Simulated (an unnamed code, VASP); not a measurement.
# WO2 in two plane-wave programs, part 2 of 2

Aim: how closely do two programs agree when they are given the same cell, functional and k mesh? The cell is taken from a series of runs on this material, whose earlier steps may have relaxed, scaled, displaced or heated it; both programs get it as it stands.

VASP 6.6.1 and the unnamed code.

So far: The starting structure; VASP: zone-centre phonons, LDA, pair 1.

**3. The unnamed code: zone-centre phonons, LDA, pair 1**

Level of this step: the unnamed code beside VASP: Kohn-Sham DFT, plane waves, LDA (unnamed code).

The unnamed code runs on its PAW soft_1 files.

The same cell, functional (in two slightly different forms), mesh and smearing now go to the unnamed code, which takes its cutoff from its data sets.

File input.yaml:

```yaml
crystal:
  lattice:
    - [2.8545574223, 0.0, 0.0]
    - [-1.4272787112, 2.4473980518, 0.0]
    - [0.0, 0.0, 28.308]
  atoms:
    - { symbol: W, position: [0.0, 0.0, 0.3532570298] }
    - { symbol: O, position: [0.3359380943, 0.6718761886, 0.3953298795] }
    - { symbol: O, position: [0.6640619057, 0.3281238114, 0.3111841801] }
  periodic: [true, true, false]
kpoints:
  mp_grid: { grid: [18, 18, 1] }
hamiltonian:
  xc: lda
  pseudopotentials: { kind: paw, paw: { folder: soft_1 }, xc_functional: pbe }
scf:
  occupations: { method: methfessel_paxton, width: 0.2 }
output:
  eigenvalues: true
phonons:
  method: dfpt
```

Started as:

```console
$ dft run input.yaml --threads 4 --pin off --max-ram 16384MiB --backend cpu --events-out ev --progress --plain --runs-dir out
```

Numbers of over 12 decimals in the logs are rounded to 6 here.

The program printed:

```text
Warning: crystal.symmetry: narrowed to the stabiliser of the run's FFT grids — unitary ops 4 → 2. A phonons.method: dfpt run fills in the rows of the dynamical matrix that it does not solve by its symmetry operations, which is exact only for operations that map its FFT grids onto themselves: filled in by any other, the frequencies could depend on the order in which like atoms are typed, or, by more than the grids' own error, on where the crystal sits among the grids' points. Excluded: 2 operations. The run can therefore solve more perturbations, solve them on more k-points, or both, and cost more. [rest of the remark cut]
Engine: dft, x86_64-unknown-linux-gnu
Pseudopotentials: kind: paw
Pseudopotential: W, paw, valence charge 14, recommended cutoff 420 eV (normal), soft_1/W.paw
Pseudopotential: O, paw, valence charge 6, recommended cutoff 420 eV (normal), soft_1/O.paw
Functional definition: SPW92
  exchange = slater_x
  correlation = pw_c
Crystal: 3 atoms, lattice volume = 197.766 Å³
Basis set: ecut = 420 eV, 3899 PW (Γ), exchange–correlation on 40×40×384 points (8 copies of the dense FFT grid, shifted against one another)
Bands: 17, of which v1, the nominal top of the filled ones, is band 13 counted from 1 (12 counted from 0)
Symmetry: 4 space group operations
k-points: 91 of 324 (irreducible under 2 space group operations, time reversal used)
Non-local potential: W, projectors of the file, l = 0: 3, l = 1: 2, l = 2: 2, l = 3: 1
Non-local potential: O, projectors of the file, l = 0: 2, l = 1: 2, l = 2: 1
PAW form: soft (Blöchl's): semilocal exchange-correlation on the pseudo side does not see the compensation charge
PAW frozen core: W, regenerated for the run's functional, and the local potential with it (the file was generated under x = pbe(κ = 0.804, μ = 0.219515), c = pbe(β = 0.066725))
PAW frozen core: O, regenerated for the run's functional, and the local potential with it (the file was generated under x = pbe(κ = 0.804, μ = 0.219515), c = pbe(β = 0.066725))
PAW one-centre angular grid: W, 590 points (default); XC on 64 Gauss nodes
PAW one-centre angular grid: O, 110 points (default); XC on 64 Gauss nodes
Initial density: superposition of atomic densities (neutral atoms: chi_scale 0, normalization atom)
Initial wavefunctions: pseudopotential atomic-orbital guess
Functional: x = slater, c = lda
SCF iter   1: F=—  HF=-11243.297934 eV  |F-HF|=—  |Δ(HF+E_count)|=         —  Δρ=6.79e-2  dr2=9.86e0  ethr=3.10e-3  ⟨swp⟩=11.7  Hψ=13455  notcnv=0
preconditioner: auto → LDOS  [metal: Δε(μ)=0.013 eV  Ē_g=13.408 eV  σ=0.200 eV  W_gap=0.06  n_scr=16 (ndim 8)  ℏωp=11.2 eV  f_vac=0.799  D(μ)=1.52/eV (n_scr^D=10)  β→1.0]
SCF iter   2: F=—  HF=-11241.261799 eV  |F-HF|=—  |Δ(HF+E_count)|=    2.04e0  S|Δr|=    0.00e0  Δρ=3.21e-2  dr2=1.03e0  ethr=3.10e-3  ⟨swp⟩=4.9  Hψ=5955  notcnv=0
SCF iter   3: F=—  HF=-11240.999381 eV  |F-HF|=—  |Δ(HF+E_count)|=   2.62e-1  S|Δr|=    0.00e0  Δρ=9.38e-3  dr2=1.42e-1  ethr=3.10e-3  ⟨swp⟩=4.3  Hψ=4686  notcnv=0
SCF iter   4: F=—  HF=-11240.969045 eV  |F-HF|=—  |Δ(HF+E_count)|=   3.03e-2  S|Δr|=    0.00e0  Δρ=1.99e-3  dr2=6.47e-3  ethr=5.48e-4  ⟨swp⟩=3.3  Hψ=3304  notcnv=0
SCF iter   5: F=—  HF=-11240.968911 eV  |F-HF|=—  |Δ(HF+E_count)|=   1.34e-4  S|Δr|=    0.00e0  Δρ=1.76e-4  dr2=5.46e-5  ethr=2.49e-5  ⟨swp⟩=3.2  Hψ=3478  notcnv=0
SCF iter   6: F=—  HF=-11240.968961 eV  |F-HF|=—  |Δ(HF+E_count)|=   4.98e-5  S|Δr|=    0.00e0  Δρ=3.59e-5  dr2=9.59e-7  ethr=2.10e-7  ⟨swp⟩=3.9  Hψ=3883  notcnv=0
SCF iter   7: F=—  HF=-11240.969063 eV  |F-HF|=—  |Δ(HF+E_count)|=   1.03e-4  S|Δr|=    0.00e0  Δρ=9.31e-6  dr2=1.54e-7  ethr=3.69e-9  ⟨swp⟩=4.1  Hψ=4061  notcnv=0
SCF iter   8: F=—  HF=-11240.969064 eV  |F-HF|=—  |Δ(HF+E_count)|=   2.46e-7  S|Δr|=    0.00e0  Δρ=1.18e-6  dr2=2.61e-9  ethr=5.94e-10  ⟨swp⟩=3.4  Hψ=3126  notcnv=0
SCF iter   9: F=—  HF=-11240.969064 eV  |F-HF|=—  |Δ(HF+E_count)|=   2.03e-8  S|Δr|=    0.00e0  Δρ=1.46e-7  dr2=1.76e-11  ethr=1.00e-11  ⟨swp⟩=4.1  Hψ=4054  notcnv=0
SCF iter  10: F=-11240.969064 eV  HF=-11240.969064 eV  |F-HF|=2.55e-11  |Δ(HF+E_count)|=  4.64e-10  S|Δr|=    0.00e0  Δρ=4.61e-8  dr2=2.43e-12  ethr=1.00e-12  ⟨swp⟩=17.2  Hψ=14915  notcnv=0
SCF 1 converged in 10 iterations: F = -11240.969064 eV  dr2 = 2.43e-12
  greatest PAW one-centre occupation: 0.999 electrons in one spin orbital (limit 2), on the W atom at site 0 (counted from 0), in its partial waves of l = 0
DFPT response loops at Γ: preconditioner auto → none (partly filled bands, converged f_vac=0.811); β = 0.50; Broyden in place of MSR1
SCF converged after 10 iterations
Stability not checked: this state was not tested for a lower state beside it, because cold or Methfessel-Paxton smearing, or corrected tetrahedra, fill the levels in a way that the test cannot read (fill_not_monotonic; see scf.lower_state_search)
Free energy (F): -11240.969064 eV
Harris-Foulkes:  -11240.969064 eV  (|F-HF|=2.55e-11)
Internal energy: -11240.968315 eV  (E = F + TS)
E sigma→0 (E₀):  -11240.968876 eV
Entropy (-TS):   -0.000749 eV (-0.250 meV/atom)
Fermi energy:    -6.299900 eV
--- Per-component energies (eV) ---
  E_band       = -705.357243
  E_kinetic    = 758.270246
  E_local      = -53830.228341  (includes V_loc(G=0)·N_el)
  E_nonlocal   = 89.239998
  E_hartree    = 26471.955515
  E_xc         = -405.906105
  E_vxc        = -411.507547  (∫ρ·V_xc dr)
  E_paw        = -8627.277120  (= ΣΔE_a)
  E_vpaw       = -255.044344  (= ΣTr[D̂ρ^β])
  E_aug_tail   = 0.001756  (compensation charges beyond the density's cutoff)
  E_ewald      = 24302.498644
  E_core_change = 0.477092  (= ΣΔE_core)
  E_smearing   = -0.000749  (= −TS)
  E_closure    = -0.000000  (closes the sum)
  Σ components = -11240.969064   (vs F -11240.969064, Δ=0.00e0)
--- Band table (eV; the first three rows and the last of 91) ---
  k-point 0: bands = [... 9 lower, -10.7167, -9.7729, -9.7232, -6.8490, -6.6299, -5.6496, -2.4645, -1.6684]
  k-point 1: bands = [... 9 lower, -10.5997, -9.9676, -9.8741, -6.7243, -6.6471, -5.6391, -2.2866, -1.8101]
  k-point 2: bands = [... 9 lower, -10.6006, -10.3325, -10.1159, -6.7366, -6.4041, -5.5790, -2.1433, -1.7216]
  k-point 90: bands = [... 9 lower, -12.1164, -11.6423, -10.5777, -6.4008, -5.7357, -3.5657, -1.0952, -0.3955]
--- Phonons (Γ-DFPT): 9 representative perturbations + reference, on 91 of 324 k-points (Σ response iterations 46) ---
  ASR residual: 4.935e-5 → 0.000e0 eV/Å²; symmetrization residual: 6.879e-6 eV/Å²
  The last average, over the group as it would stand without the narrowing to the FFT grids, took up to 7.104e-7 eV/Å² of the zone centre's force constants
  ASR residual per site (eV/Å²): 4.69e-5 4.93e-5 4.90e-5
  Γ frequencies (cm⁻¹): 0.00 0.00 0.00 356.80 361.10 414.78 423.56 594.24 631.16
  non-analytic LO–TO correction: not included (Born effective charges unavailable; polar crystals: no LO–TO splitting at Γ)
```

It took 25 s on 4 threads of AMD EPYC 9R45 (Zen 5), shared host; peak memory 1.2 GiB.

**4. Differences**

Known differences besides the potentials themselves: the two LDA forms differ slightly; the unnamed code cuts the interaction across the vacuum, VASP repeats the sheet with a dipole correction (LDIPOL); the data sets hold 26 valence electrons in the unnamed code (on its PAW soft_1 files) and 18 in VASP; the cutoff is 420 eV in the unnamed code and 600 eV in VASP; VASP's log shows a relativistic correction to its local exchange, the unnamed code's none. Total energies have different zeros and are not compared.

Compared:

```
                              quantity  unnamed  VASP  difference
frequency 8 of the sorted lists (cm⁻¹)   594.2  645.9       -51.7
```

That frequency is where the two lists differ most. Here are all the zone-centre modes by rising frequency (cm⁻¹; imaginary ones negative). Three are rigid translations and should lie at zero:

```
program                                                        modes
 unnamed     0.0, 0.0, 0.0, 356.8, 361.1, 414.8, 423.6, 594.2, 631.2
   VASP  -35.8, -0.4, -0.1, 372.5, 376.9, 425.9, 435.9, 645.9, 661.5
```

Not compared: the zone-centre modes one by one (VASP has an acoustic mode far from zero). Where the cell holds vacuum, a pressure given here is an average over it and none of the material.

**5. VASP: zone-centre phonons, LDA, pair 2**

Second derivatives magnify differences that forces hide, and they need a tight electronic threshold.

File INCAR:

```
SYSTEM = WO2
PREC = Accurate
ENCUT = 600
EDIFF = 1E-08
NELM = 120
ISMEAR = 1
SIGMA = 0.2
LREAL = .FALSE.
ALGO = Normal
GGA = CA
NBANDS = 15
LASPH = .TRUE.
LORBIT = 11
LWAVE = .FALSE.
LCHARG = .FALSE.
ISIF = 2
LDIPOL = .TRUE.
IDIPOL = 3
DIPOL = 0.5 0.5 0.353
LVHAR = .TRUE.
IBRION = 8
GGA_COMPAT = .FALSE.
NELMDL = -8
KPAR = 2
```

File POSCAR:

```
WO2
1.0
    2.8545574223      0.0000000000      0.0000000000
   -1.4272787112      2.4721192442      0.0000000000
    0.0000000000      0.0000000000     28.3080000000
W O
1 2
Direct
    0.0000000000      0.0000000000      0.3532570298
    0.3333333333      0.6666666667      0.3950480672
    0.6666666667      0.3333333333      0.3114659924
```

File KPOINTS:

```
Automatic mesh
0
Gamma
18 18 1
0 0 0
```

PAW data sets: W and O (LDA family, release 64).

Started as:

```console
$ mpirun -np 2 vasp_std
```

The program printed:

```text
[... set-up lines as in an earlier step ...]
 entering main loop
       N       E                     dE             d eps       ncg     rms          rms(c)
DAV:   1     0.181365301447E+03    0.18137E+03   -0.70416E+03  1110   0.988E+02
DAV:   2    -0.114284266204E+02   -0.19279E+03   -0.17862E+03  1956   0.217E+02
DAV:   3    -0.346530910685E+02   -0.23225E+02   -0.22821E+02  1588   0.983E+01
DAV:   4    -0.350356493575E+02   -0.38256E+00   -0.38098E+00  1468   0.147E+01
[...]
DAV:  27    -0.304008174860E+02   -0.22702E-07   -0.10090E-10  1031   0.745E-05    0.634E-05
DAV:  28    -0.304008175001E+02   -0.14085E-07   -0.60144E-12  1101   0.457E-05    0.525E-06
DAV:  29    -0.304008175037E+02   -0.36887E-08    0.35222E-11  1164   0.283E-05
   1 F= -.30400818E+02 E0= -.30400299E+02  d E =-.155414E-02
 Linear response reoptimize wavefunctions to high precision
DAV:   1    -0.304008175044E+02   -0.64301E-09    0.44747E-11  1297   0.139E-05
DAV:   2    -0.304008175044E+02    0.24556E-10    0.50197E-11  1073   0.443E-06
 Linear response DOF=           4
 Linear response progress:
[...]
RMM:   8    -0.347537402365E+00    0.44094E-06    0.21332E-07  8834   0.637E-04    0.228E-04
RMM:   9    -0.347537480512E+00   -0.78147E-07    0.22312E-07  8888   0.147E-04    0.403E-05
RMM:  10    -0.347537485710E+00   -0.51974E-08    0.94855E-09  8959   0.493E-05    0.137E-05
 first order change of Fermi-energy  -0.23394E-04
 force on displaced ion       2 direction 1 :  -8.744  -0.000  -0.034
 Linear response progress:
  Degree of freedom:   4/  4
       N       E                     dE             d eps       ncg     rms          rms(c)
RMM:   1    -0.431377360086E+00   -0.43138E+00    0.20054E-01  2681   0.472E+00
RMM:   2    -0.389520581042E+00    0.41857E-01   -0.17441E-02  1883   0.110E+00    0.677E-01
RMM:   3    -0.389070543563E+00    0.45004E-03   -0.12084E-02  1832   0.675E-01    0.442E-01
RMM:   4    -0.388031164525E+00    0.10394E-02   -0.41198E-03  1864   0.423E-01    0.274E-01
[...]
RMM:  17    -0.388654484035E+00    0.61526E-06    0.62073E-09  2054   0.941E-05    0.399E-06
RMM:  18    -0.388654295889E+00    0.18815E-06    0.16363E-08  2066   0.660E-05    0.221E-06
RMM:  19    -0.388654301094E+00   -0.52048E-08   -0.31713E-09  2000   0.394E-05    0.153E-06
 first order change of Fermi-energy  -0.28327E+01
 force on displaced ion       2 direction 3 :   0.000  -0.000 -23.299
 Linear response finished
```

Parts of OUTCAR (step 5):

```text
  Total        0.3088158      0.3088158      0.2960882     -0.0000000      0.0000000     -0.0000000
  in kB        2.4768099      2.4768099      2.3747301     -0.0000000      0.0000000     -0.0000000
  external PRESSURE =       2.4427833 kB  Pullay stress =       0.0000000 kB

 POSITION                                       TOTAL-FORCE (eV/Angst)
 -----------------------------------------------------------------------------------
      0.00000      0.00000     10.00000         0.000000      0.000000      0.000000
     -0.00000      1.64808     11.18302        -0.000000     -0.000000      0.161727
      1.42728      0.82404      8.81698         0.000000     -0.000000     -0.161727
 -----------------------------------------------------------------------------------
    total drift:                               -0.000000     -0.000000     -0.000003

[... 2 further parts left out ...]
```

**6. The unnamed code: zone-centre phonons, LDA, pair 2**

The same cell, functional (in two slightly different forms), mesh and smearing now go to the unnamed code, which takes its cutoff from its data sets.

The cell is taken from a series of runs on this material, whose earlier steps may have relaxed, scaled, displaced or heated it; both programs get it as it stands.

input.yaml, the sections that differ from step 3:

```yaml
crystal:
  lattice:
    - [2.8545574223, 0.0, 0.0]
    - [-1.4272787112, 2.4721192442, 0.0]
    - [0.0, 0.0, 28.308]
  atoms:
    - { symbol: W, position: [0.0, 0.0, 0.3532570298] }
    - { symbol: O, position: [0.3333333333, 0.6666666667, 0.3950480672] }
    - { symbol: O, position: [0.6666666667, 0.3333333333, 0.3114659924] }
  periodic: [true, true, false]
# kpoints, hamiltonian, scf, output, phonons: as in step 3
```

Started as:

```console
$ dft run input.yaml --threads 4 --pin off --max-ram 16384MiB --backend cpu --events-out ev --progress --plain --runs-dir out
```

The program printed:

```text
[...]
Crystal: 3 atoms, lattice volume = 199.764 Å³
Basis set: ecut = 420 eV, 3923 PW (Γ), exchange–correlation on 40×40×384 points (8 copies of the dense FFT grid, shifted against one another)
Bands: 17, of which v1, the nominal top of the filled ones, is band 13 counted from 1 (12 counted from 0)
Symmetry: 12 space group operations
[...]
k-point 2: bands = [... 9 lower, -10.6291, -10.3087, -10.0849, -6.7885, -6.2843, -5.4605, -2.1446, -1.7223]
  k-point 90: bands = [... 9 lower, -12.1066, -11.5946, -10.5405, -6.3346, -5.7074, -3.5104, -1.0822, -0.4249]
[...]
ASR residual: 3.547e-5 → 0.000e0 eV/Å²; symmetrization residual: 1.613e-5 eV/Å²
[...]
ASR residual per site (eV/Å²): 1.94e-5 3.46e-5 3.55e-5
  Γ frequencies (cm⁻¹): 0.00 0.00 0.00 354.88 354.88 411.68 411.68 586.37 627.12
[...]
[key lines of the parts left out:]
SCF converged after 10 iterations
Free energy (F): -11240.971462 eV
Fermi energy:    -6.251777 eV
```

Run time: 20 s. Hardware: 4 threads of AMD EPYC 9R45 (Zen 5), shared host; peak memory 1.2 GiB.

**7. Comparison**

What differs besides the data sets and the points named for the pairs above, as far as they apply: the data sets hold 26 valence electrons in the unnamed code (on its PAW soft_1 files) and 18 in VASP. Total energies have different zeros and are not compared.

Compared:

```
                              quantity  unnamed  VASP  difference
frequency 8 of the sorted lists (cm⁻¹)   586.4  641.3       -54.9
```

That frequency is where the two lists differ most. Here are all the zone-centre modes by rising frequency (cm⁻¹; imaginary ones negative). Three are rigid translations and should lie at zero:

```
program                                                        modes
 unnamed     0.0, 0.0, 0.0, 354.9, 354.9, 411.7, 411.7, 586.4, 627.1
   VASP  -36.0, -0.2, -0.2, 369.6, 369.6, 425.3, 425.3, 641.3, 654.6
```

Not compared: the zone-centre modes one by one (VASP has an acoustic mode far from zero). Where the cell holds vacuum, a pressure given here is an average over it and none of the material.

**8. Results**

```
difference in frequency 8 of the sorted lists (zone-centre phonons, LDA, pair 1) : -52 cm⁻¹
difference in frequency 8 of the sorted lists (zone-centre phonons, LDA, pair 2) : -55 cm⁻¹
```

The difference in frequency 8 of the sorted lists is -52 cm⁻¹ (zone-centre phonons, LDA, pair 1). The data sets hold unlike numbers of valence electrons (26 in the unnamed code and 18 in VASP), so part of the differences may come from the potentials. What causes the difference of the zone-centre phonons, LDA, pair 1 pair stays open here. What causes the difference of the zone-centre phonons, LDA, pair 2 pair stays open here. Such differences can come from data sets, numerical settings and the points named under the comparisons, not from the functional's error against experiment.

**A fault in the set-up: the dipole correction in a response run**

The input of VASP's phonon run in step 5 combines linear response (IBRION = 8) with the dipole correction (LDIPOL). VASP doesn't warn of that, but in this version the combination can spoil the modes that move atoms along the normal. The modes show it: a free slab can be moved in any direction at no cost, so three of them must be zero, yet only two lie within 10 cm⁻¹ of zero.

The rerun leaves the dipole correction out. Changes to INCAR:

```diff
-LDIPOL = .TRUE.
-IDIPOL = 3
-DIPOL = 0.5 0.5 0.353
-LVHAR = .TRUE.
-KPAR = 2
+KPAR = 4
```

KPAR shares the k points among the ranks. The runs of the test:

| run | LDIPOL |
| --- | --- |
| first run | on |
| rerun | off |
| finite displacements | on |

The modes in cm⁻¹, with imaginary ones negative and each column sorted, so that a row need not be the same vibration throughout:

| no. | first run | rerun | finite displacements | unnamed code, unchanged |
| --- | --- | --- | --- | --- |
| 1 | -36.0 | -0.2 | -0.2 | 0.0 |
| 2 | -0.2 | -0.2 | -0.2 | 0.0 |
| 3 | -0.2 | -0.1 | -0.2 | 0.0 |
| 4 | 369.6 | 369.6 | 370.2 | 354.9 |
| 5 | 369.6 | 369.6 | 370.2 | 354.9 |
| 6 | 425.3 | 425.3 | 423.8 | 411.7 |
| 7 | 425.3 | 425.3 | 423.8 | 411.7 |
| 8 | 641.3 | 595.7 | 596.9 | 586.4 |
| 9 | 654.6 | 638.8 | 638.6 | 627.1 |

Finite displacements (IBRION = 6) are an independent check, and do work with the dipole correction. Row by row, the rerun and that check differ by at most 1.5 cm⁻¹. The first run was on 2 MPI ranks of Intel Xeon Platinum 8375C at 2.90GHz (Ice Lake), shared host. The new runs used another build of VASP 6.6.1, on 4 MPI ranks of AMD EPYC (Zen 3) in a virtual machine, shared host.

Other runs of this study shared this setting, and were rerun too (modes are numbered from the lowest):

| run | quantity | first | rerun |
| --- | --- | --- | --- |
| LDA phonon run | mode 1 (cm⁻¹) | -35.8 | -0.5 |
|  | mode 8 (cm⁻¹) | 645.9 | 602.7 |

Row by row, the first run and the rerun differ most at no. 1 (-36.0 against -0.2 cm⁻¹), no. 8 (641.3 against 595.7 cm⁻¹) and no. 9 (654.6 against 638.8 cm⁻¹). Row by row, the rerun and the unnamed code differ most at no. 4 (369.6 against 354.9 cm⁻¹), no. 5 (369.6 against 354.9 cm⁻¹) and no. 6 (425.3 against 411.7 cm⁻¹). These values supersede the first ones. Other numbers and conclusions above still rest on the first settings, and may be off too.

[Lines on the potential files, build, host, timing and source positions are cut from VASP's logs without a mark.]

[Logs are printed without paths, hosts, clocks, repeated set-up lines and the standing remarks that a program may print on its own settings, such as how far it seeks lower states.]

[Hosts, paths, dates, database ids (printed as entryN), source tags and the programs' standing remarks are cut or masked in the printed files.]

[VASP runs that did not converge can be left out without a line of their own.]
